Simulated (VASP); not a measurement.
# LiTlSe2 (P-4m2) in VASP: G0W0 quasiparticle levels with PBEsol

Aim: the G0W0 quasiparticle levels of LiTlSe2 with PBEsol.

Program: VASP 6.6.1. These are calculated values, not measurements. Logs are shortened: lines on timing, memory, paths and dates and some standing lists are left out, and cuts for length are marked.

### Step 1. The cell of the first run

Symmetry: P-4m2, No. 115, tetragonal system. Conventional cell: a = 4.264 Å, b = 4.264 Å, c = 5.980 Å, α = 90.00°, β = 90.00°, γ = 90.00°. Within 3.3 Å of Li (site symmetry -4m2) lie 4 Se at 2.53 Å. Se (site symmetry 2mm) has 2 Li at 2.53 Å and 2 Tl at 2.68 Å within 3.3 Å. Within 3.5 Å of Tl (site symmetry -4m2) lie 4 Se at 2.68 Å.

### Step 2. G0W0 quasiparticle levels, PBEsol

Contents of POSCAR:

```
LiTlSe2
1.0
    4.2639248165      0.0000000000      0.0000000000
    0.0000000000      4.2639248165      0.0000000000
    0.0000000000      0.0000000000      5.9802485813
Li Se Tl
1 2 1
Direct
    0.0000000000      0.0000000000      0.0000000000
    0.0000000000      0.5000000000      0.2292133903
    0.5000000000      0.0000000000      0.7707866097
    0.5000000000      0.5000000000      0.5000000000
```

Contents of INCAR.step1:

```
SYSTEM = LiTlSe2
ALGO = Normal
EDIFF = 1E-8
ENCUT = 500
GGA = PS
ISMEAR = 0
LASPH = .True.
LCHARG = .False.
LREAL = .False.
LWAVE = .True.
NELM = 100
PREC = Accurate
SIGMA = 0.01
```

Contents of INCAR.step2:

```
SYSTEM = LiTlSe2
ALGO = Exact
EDIFF = 1E-8
ENCUT = 500
GGA = PS
ISMEAR = 0
ISTART = 1
LASPH = .True.
LCHARG = .False.
LOPTICS = .True.
LREAL = .False.
LWAVE = .True.
NBANDS = 298
NELM = 1
PREC = Accurate
SIGMA = 0.01
```

Contents of INCAR.step3:

```
SYSTEM = LiTlSe2
ALGO = EVGW0
EDIFF = 1E-8
ENCUT = 500
ENCUTGW = 200.0
GGA = PS
ISMEAR = 0
ISTART = 1
LASPH = .True.
LCHARG = .False.
LREAL = .False.
LWAVE = .False.
NBANDS = 298
NBANDSGW = 22
NELMGW = 1
NOMEGA = 48
PREC = Accurate
PRECFOCK = Fast
SIGMA = 0.01
```

Contents of KPOINTS:

```
k-points
0
Gamma
  2 2 2
  0 0 0
```

Potentials or basis: VASP PAW PBE potentials, release 64 (Li_GW, Se_GW, Tl_d_GW).

On the command line:

```sh
$ cat potpaw_PBE.64/Li_GW/POTCAR potpaw_PBE.64/Se_GW/POTCAR potpaw_PBE.64/Tl_d_GW/POTCAR > POTCAR
$ cp INCAR.step1 INCAR
$ mpirun -np 1 vasp_std > vasp.out
$ cp INCAR.step2 INCAR
$ mpirun -np 1 vasp_std > vasp.out
$ cp INCAR.step3 INCAR
$ mpirun -np 1 vasp_std > vasp.out
```

OUTCAR:

```text
SYSTEM = LiTlSe2
   EDIFF = 1E-8
   ENCUT = 500
   ENCUTGW = 200.0
   GGA = PS
   ISMEAR = 0
   ISTART = 1
   LASPH = .True.
   LREAL = .False.
   NELMGW = 1
   PREC = Accurate
   PRECFOCK = Fast

 ion  position               nearest neighbor table
   1  0.000  0.000  0.000-   2 2.53   3 2.53   2 2.53   3 2.53
   2  0.000  0.500  0.229-   1 2.53   1 2.53   4 2.68   4 2.68
   3  0.500  0.000  0.771-   1 2.53   1 2.53   4 2.68   4 2.68
   4  0.500  0.500  0.500-   2 2.68   3 2.68   3 2.68   2 2.68

  LATTYP: Found a simple tetragonal cell.
 ALAT       =     4.2639248165
 C/A-ratio  =     1.4025220516

  Lattice vectors:

 A1 = (   4.2639248165,   0.0000000000,   0.0000000000)
 A2 = (   0.0000000000,   4.2639248165,   0.0000000000)
 A3 = (   0.0000000000,   0.0000000000,   5.9802485813)

Analysis of symmetry for initial positions (statically):
=====================================================================
 Subroutine PRICEL returns:
 Original cell was already a primitive cell.

 Routine SETGRP: Setting up the symmetry group for a
 simple tetragonal supercell.

 Subroutine GETGRP returns: Found  8 space group operations
 (whereof  8 operations were pure point group operations)
 out of a pool of 16 trial point group operations.

The static configuration has the point symmetry D_2d.

Analysis of symmetry for dynamics (positions and initial velocities):
=====================================================================
 Subroutine PRICEL returns:
 Original cell was already a primitive cell.

 Routine SETGRP: Setting up the symmetry group for a
 simple tetragonal supercell.

 Subroutine GETGRP returns: Found  8 space group operations
 (whereof  8 operations were pure point group operations)
 out of a pool of 16 trial point group operations.

The dynamic configuration has the point symmetry D_2d.

 Subroutine INISYM returns: Found  8 space group operations
 (whereof  8 operations are pure point group operations),
 and found     1 'primitive' translations

----------------------------------------------------------------------------------------

                                     Primitive cell

  volume of cell :     108.7272

  direct lattice vectors                    reciprocal lattice vectors
     4.263924817  0.000000000  0.000000000     0.234525711  0.000000000  0.000000000
     0.000000000  4.263924817  0.000000000     0.000000000  0.234525711  0.000000000
     0.000000000  0.000000000  5.980248581     0.000000000  0.000000000  0.167217129

  length of vectors
     4.263924817  4.263924817  5.980248581     0.234525711  0.234525711  0.167217129

  position of ions in fractional coordinates (direct lattice)
     0.000000000  0.000000000  0.000000000
     0.000000000  0.500000000  0.229213390
     0.500000000  0.000000000  0.770786610
     0.500000000  0.500000000  0.500000000

  ion indices of the primitive-cell ions
   primitive index   ion index
                 1           1
                 2           2
                 3           3
                 4           4

----------------------------------------------------------------------------------------

 KPOINTS: k-points

Automatic generation of k-mesh.
 Grid dimensions read from file:
 generate k-points for:    2    2    2

 Generating k-lattice:

  Cartesian coordinates                     Fractional coordinates (reciprocal lattice)
     0.117262856  0.000000000  0.000000000     0.500000000  0.000000000  0.000000000
     0.000000000  0.117262856  0.000000000     0.000000000  0.500000000  0.000000000
     0.000000000  0.000000000  0.083608565     0.000000000  0.000000000  0.500000000

  Length of vectors
     0.117262856  0.117262856  0.083608565

  Shift w.r.t. Gamma in fractional coordinates (k-lattice)
     0.000000000  0.000000000  0.000000000

 Subroutine IBZKPT returns following result:
 ===========================================

 Found      6 irreducible k-points:

 Following reciprocal coordinates:
            Coordinates               Weight
  0.000000  0.000000  0.000000      1.000000
  0.500000  0.000000  0.000000      2.000000
  0.500000  0.500000  0.000000      1.000000
  0.000000  0.000000  0.500000      1.000000
  0.500000  0.000000  0.500000      2.000000
  0.500000  0.500000  0.500000      1.000000
   k-points           NKPTS =      6   k-points in BZ     NKDIM =      8   number of bands    NBANDS=    298
   number of dos      NEDOS =    301   number of ions     NIONS =      4
   total plane-waves  NPLWV =  49152
   dimension x,y,z NGX =    32 NGY =   32 NGZ =   48
   dimension x,y,z NGXF=    64 NGYF=   64 NGZF=   96
   ions per type =               1   2   1
   NGX,Y,Z   is equivalent  to a cutoff of  12.48, 12.48, 13.34 a.u.
   NGXF,Y,Z  is equivalent  to a cutoff of  24.95, 24.95, 26.69 a.u.
 SYSTEM =  LiTlSe2
   PREC   = accura    normal or accurate (medium, high low for compatibility)
   ISTART =      1    job   : 0-new  1-cont  2-samecut
   ICHARG =      0    charge: 1-file 2-atom 10-const
   ISPIN  =      1    spin polarized calculation?
   LNONCOLLINEAR =      F non collinear calculations
   LSORBIT =      F    spin-orbit coupling
   LASPH  =      T    aspherical Exc in radial PAW
   ENCUT  =  500.0 eV  36.75 Ry    6.06 a.u.   7.77  7.77 10.90*2*pi/ulx,y,z
   NELM   =     60;   NELMIN=  2; NELMDL=  0     # of ELM steps
   EDIFF  = 0.1E-07   stopping-criterion for ELM
   LREAL  =      F    real-space projection
   EDIFFG = 0.1E-06   stopping-criterion for IOM
   NSW    =      0    number of steps for IOM
   IBRION =     -1    ionic relax: 0-MD 1-quasi-New 2-CG
   NFREE  =      0    steps in history (QN), initial steepest desc. (CG)
   ISIF   =      0    stress and relaxation
   ISYM   =      3    0-nonsym 1-usesym 2-fastsym
   POTIM  = 0.5000    time-step for ionic-motion
   TEBEG  =    0.0;   TEEND  =   0.0 temperature during run
   PSTRESS=    0.0 pullay stress
   NELECT =      28.0000    total number of electrons
   NUPDOWN=      -1.0000    fix difference up-down
   EMIN   =  10.00;   EMAX   =-10.00  energy-range for DOS
   EFERMI =   0.00;   METHOD = LEGACY
   ISMEAR =     0;   SIGMA  =   0.01  broadening in eV -4-tet -1-fermi 0-gaus
   EFERMI_NEDOS =   21; number of points for ismear=-14 and -15
   IALGO  =     38    algorithm
   IMIX   =      4    mixing-type and parameters
     AMIX     =   0.40;   BMIX     =  1.00
     AMIX_MAG =   1.60;   BMIX_MAG =  1.00
  volume/ion in A,a.u.               =      27.18       183.43
  Fermi-wavevector in a.u.,A,eV,Ry     =   1.041553  1.968250 14.760046  1.084833
  Thomas-Fermi vector in A             =   2.176179
   LORBIT       =      0    0 simple, 1 ext, 2 COOP (PROOUT), +10 PAW based schemes
   GGA     = PS    functional components
   LHFCALC =     T    Hartree Fock is set to
   PRECFOCK=fast      Normal, Fast or Accurate (Low or Medium for compatibility)
   ENCUT4O =  -1.0   cutoff for four orbital integrals eV
   NKREDX  =     1    reduce k-point grid by
   NKREDY  =     1    reduce k-point grid by
   NKREDZ  =     1    reduce k-point grid by
   AEXX    =    1.0000 exact exchange contribution
   HFSCREEN=    0.0000 screening length (either q_TF or 0.3 A-1)
   HFSCREENC=   0.0000 screening length for correlation (either q_TF or 0.3 A-1)
   ENCUTFOCK=  -1.0 apply spherical cutoff to Coloumb kernel
   IVDW    =     0    specifies the selected vdW correction
   LEPSILON=     F    determine dielectric tensor
   LRPA    =     F    only Hartree local field effects (RPA)
   LRPAFORCE           =     F    calculate RPA forces
   ENCUTGW             = 200.0    cutoff for response function in eV
   ENCUTGWSOFT         = 160.0    soft cutoff for Coulomb kernel in GW response function in eV
   ENCUTLF             =  -1.0    cutoff for local field effects
   NELMGW              =     1    number of iterations in solving QP/BSE equation
   NELMHF              =     1    number of iterations in the inner HF iteration
   NKREDLFX            =     1    NKREDLFY  =   1   NKREDLFZ  =   1
 non-spin polarized calculation
 Gauss-broadening in eV      SIGMA  =   0.01
  energy-cutoff  :      500.00
  volume of cell :      108.73
 maximum number of plane-waves:      2776
 NGX is ok and might be reduce to    32
  NGX = 18; NGY = 18; NGZ = 28
   NGX = 15   NGY = 15   NGZ = 21
 maximum number of plane-waves:       720

 QP shifts <psi_nk| G(iteration)W_0 |psi_nk>: iteration 1
 for sc-GW calculations column KS-energies equals QP-energies in previous step
 and V_xc(KS)=  KS-energies - (<T + V_ion + V_H > + <T+V_H+V_ion>^1  + <V_x>^1)

 k-point   1 :       0.0000    0.0000    0.0000
  band No.  KS-energies  QP-energies   sigma(KS)   V_xc(KS)     V^pw_x(r,r')   Z            occupation Imag(sigma)

      1    -125.7128    -137.1832     -27.0303     -11.9110     -34.6809       0.7587       2.0000       1.4566
      2     -11.9535     -13.3802     -14.2504     -12.4346     -19.5883       0.7857       2.0000       2.1909
      3     -11.6688     -13.3232     -16.1260     -13.9920     -21.2804       0.7753       2.0000       1.7849
      4     -10.4395     -12.7542     -19.2686     -16.3158     -23.8506       0.7839       2.0000       1.0525
      5     -10.4395     -12.7542     -19.2686     -16.3158     -23.8506       0.7839       2.0000       1.0525
      6     -10.3408     -12.6265     -19.2010     -16.2763     -23.6758       0.7815       2.0000       0.9834
[... 14 lines left out ...]
     21       9.4360      10.0570      -8.1001      -8.8423      -3.6639       0.8368       0.0000      -0.9160
     22      10.9349      11.8197      -8.1407      -9.2023      -3.4169       0.8335       0.0000      -1.0663

 k-point   2 :       0.5000    0.0000    0.0000
  band No.  KS-energies  QP-energies   sigma(KS)   V_xc(KS)     V^pw_x(r,r')   Z            occupation Imag(sigma)

      1    -125.7128    -137.2262     -27.0303     -11.9108     -34.6808       0.7615       2.0000       1.4566
      2     -11.7625     -13.4108     -15.9686     -13.8465     -21.1922       0.7768       2.0000       1.8487
      3     -11.7163     -13.2326     -15.2876     -13.3379     -20.5132       0.7777       2.0000       1.9520
      4     -10.4319     -12.7478     -19.2806     -16.3281     -23.8607       0.7844       2.0000       1.0497
      5     -10.3419     -12.6201     -19.1486     -16.2352     -23.6332       0.7819       2.0000       1.0033
      6     -10.2490     -12.5548     -19.3150     -16.3646     -23.8472       0.7815       2.0000       0.9874
[... 14 lines left out ...]
     21       8.3429       8.9667      -7.0838      -7.8375      -3.0053       0.8276       0.0000      -0.7406
     22       8.8160       9.4323      -7.6301      -8.3754      -3.4168       0.8269       0.0000      -0.8004
[... 76 lines left out ...]
     21       8.3997       8.9068      -7.1846      -7.7955      -2.9400       0.8300       0.0000      -0.8357
     22       8.7034       9.1571      -7.0633      -7.6086      -2.8822       0.8319       0.0000      -0.8283

 k-point   6 :       0.5000    0.5000    0.5000
  band No.  KS-energies  QP-energies   sigma(KS)   V_xc(KS)     V^pw_x(r,r')   Z            occupation Imag(sigma)

      1    -125.7128    -137.2298     -27.0303     -11.9108     -34.6808       0.7617       2.0000       1.4566
      2     -11.7092     -13.3576     -16.1081     -13.9773     -21.3148       0.7736       2.0000       1.8134
      3     -11.7092     -13.3576     -16.1081     -13.9773     -21.3148       0.7736       2.0000       1.8134
      4     -10.3067     -12.6040     -19.3750     -16.4352     -23.9269       0.7814       2.0000       1.0142
      5     -10.2977     -12.6022     -19.2237     -16.2742     -23.7603       0.7813       2.0000       1.0002
      6     -10.2845     -12.5807     -19.2943     -16.3672     -23.7717       0.7845       2.0000       0.9804
[... 14 lines left out ...]
     21       8.0852       8.5260      -7.4648      -7.9940      -3.5866       0.8329       0.0000      -0.6659
     22       9.4575      10.1347      -7.8426      -8.6622      -3.5809       0.8262       0.0000      -0.8261
```

Wall time 22 min (1 thread of AMD EPYC 7R13, shared host); peak memory 1.4 GiB.

Results:

| Property | Result |
| --- | --- |
| Band gap on the k mesh, mean-field level | 0.27 eV, direct |
| Quasiparticle gap | 1.61 eV |
| Least direct quasiparticle gap | 1.61 eV |

Caveat: the k points lie up to 0.74 Å⁻¹ apart; screening cutoff and mesh are small and nothing is extrapolated, so the quasiparticle values aren't converged; spin-orbit coupling is left out, which moves the levels of the heavy elements. A k mesh can miss the band edges.

A second look at the settings:

There is a warning in the output of the VASP run above:

```
Automatic setting of frequency mesh for GW failed. Frequency mesh
properly not suitable for determining QP energies. Consider
increasing number of kpoints.
```

The frequency grid, with NOMEGA = 48 and OMEGAMAX left to VASP, is too coarse for a Kohn–Sham gap of 0.27 eV. The warning speaks of k-points, but it appears when OMEGAMAX/NOMEGA is more than about half the Kohn–Sham gap, and a denser frequency grid ends it on the same k mesh.

The run was repeated with these lines in the INCAR, and nothing else changed:

```
NOMEGA = 240
OMEGAMAX = 30
```

The warning no longer appears. A third run, with NOMEGA = 368, tests whether that is enough.

|  | first run | second run | third run |
| --- | --- | --- | --- |
| quasiparticle gap (eV) | 1.61 | 0.92 | 0.92 |

The coarse grid made the gap 0.69 eV too wide. Refining further doesn't move it, so about 0.92 eV is the value to keep from these settings. The k mesh, the bands and the response cutoff are unchanged, so this says nothing about their convergence.

All runs used VASP 6.6.1, the later ones in a build with local bug fixes that don't change this comparison. The second took 19 min on one core of an Intel Xeon Platinum 8375C, on a shared host.
